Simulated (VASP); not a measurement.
Crystal: SiC3.

```
CELL_PARAMETERS angstrom
0.00000 -2.01799 -2.01799
-2.01799 0.00000 -2.01799
2.01799 2.01799 -4.03598
ATOMIC_POSITIONS crystal
C 0.87500 0.87500 0.37500
C 0.37500 0.37500 0.87500
C 0.75000 0.75000 0.75000
Si 0.25000 0.25000 0.25000
```

The cell comes from a database or a generator and needn't be the stable form of this composition.

* Program: VASP 6.6.1
* Task: relaxation of cell and atoms
* Functional: LDA
* Potentials or basis: VASP PAW LDA potentials, recommended
* Cutoff: 300 eV
* k mesh: 5 × 5 × 5
* Occupations: gaussian, width 0.02 eV
* Spin: no spin polarisation

At the start: pressure -16.9 GPa; volume 8.22 Å³/atom.

How do energy, volume and symmetry change on relaxing?

After 13 steps the energy has fallen by 250.3 meV/atom and the volume is 7.60 Å³/atom (-7.5 %); space group R3m (No. 160).

The path:
| step | energy change (eV) | largest force (eV/Å) | pressure (GPa) | volume (Å³) |
| --- | --- | --- | --- | --- |
| 1 | 0.0000 | 5.4625 | -16.91 | 32.87 |
| 2 | -0.2905 | 6.2597 | 24.93 | 28.91 |
| 3 | -0.8757 | 2.1557 | -0.93 | 30.58 |
| 4 | -0.5509 | 6.7143 | 11.87 | 29.81 |
| 5 | -0.9842 | 0.5834 | 1.90 | 30.29 |
| 6 | -0.9905 | 0.6872 | -2.48 | 30.57 |
| 7 | -1.0006 | 0.1366 | -0.62 | 30.45 |
| 8 | -1.0010 | 0.1005 | 0.29 | 30.37 |
| 9 | -1.0013 | 0.0724 | -0.07 | 30.40 |
| 10 | -1.0013 | 0.0532 | 0.12 | 30.38 |
| 11 | -1.0013 | 0.0065 | 0.04 | 30.39 |
| 12 | -1.0013 | 0.0070 | 0.04 | 30.39 |
| 13 | -1.0013 | 0.0036 | -0.03 | 30.39 |

Final structure:
```yaml
crystal:
  lattice:
    - [0.00000, -1.95381, -1.95381]
    - [-1.95381, 0.00000, -1.95381]
    - [2.00256, 2.00256, -3.95637]
  atoms:
    - { symbol: C, position: [0.86282, 0.86282, 0.41155] }
    - { symbol: C, position: [0.38418, 0.38418, 0.84745] }
    - { symbol: C, position: [0.75349, 0.75349, 0.73954] }
    - { symbol: Si, position: [0.24951, 0.24951, 0.25146] }
```

Caveat: the k mesh is coarse (spacing up to 0.52 Å⁻¹), so the values aren't converged.

Cost: the LDA cell relaxation behind this (4 atoms in its input) took 18 s on one MPI rank of Intel Xeon Platinum 8259CL (Skylake/Cascade Lake). Command: `mpirun -np 1 vasp_std > vasp.out`. The host was shared with other jobs, which can slow a run.

A second look at the settings:

There is a fault in the input of the VASP run above. ENCUT = 300 eV lies below the default cutoff (ENMAX) of the C potential. An incomplete basis shows most in the stress, where it acts as a false pressure (Pulay stress), and so also in a relaxed cell. The usual choice for stresses is about 1.3 times the largest ENMAX.

The run was repeated with this line in the INCAR, all else as before:

```
ENCUT = 520
```

|  | first run | second run |
| --- | --- | --- |
| relaxed volume per atom (Å³) | 7.60 | 7.90 |
| relaxed length of the first cell vector (Å) | 2.763 | 2.804 |
| relaxed length of the third cell vector (Å) | 4.866 | 4.917 |
| gap on the k mesh (eV) | 1.32 | 1.44 |

With the change the relaxed volume per atom grows by 0.30 Å³ (3.9 %) and the gap rises by 0.12 eV. As far as this setting goes, the second run's values are the better ones. The other settings and the input cell are as before, and weren't tested.

Both runs used VASP 6.6.1, the later one in a build with local bug fixes that don't change this comparison. The second took 23 s on one core of an Intel Xeon 6975P-C, on a shared host.
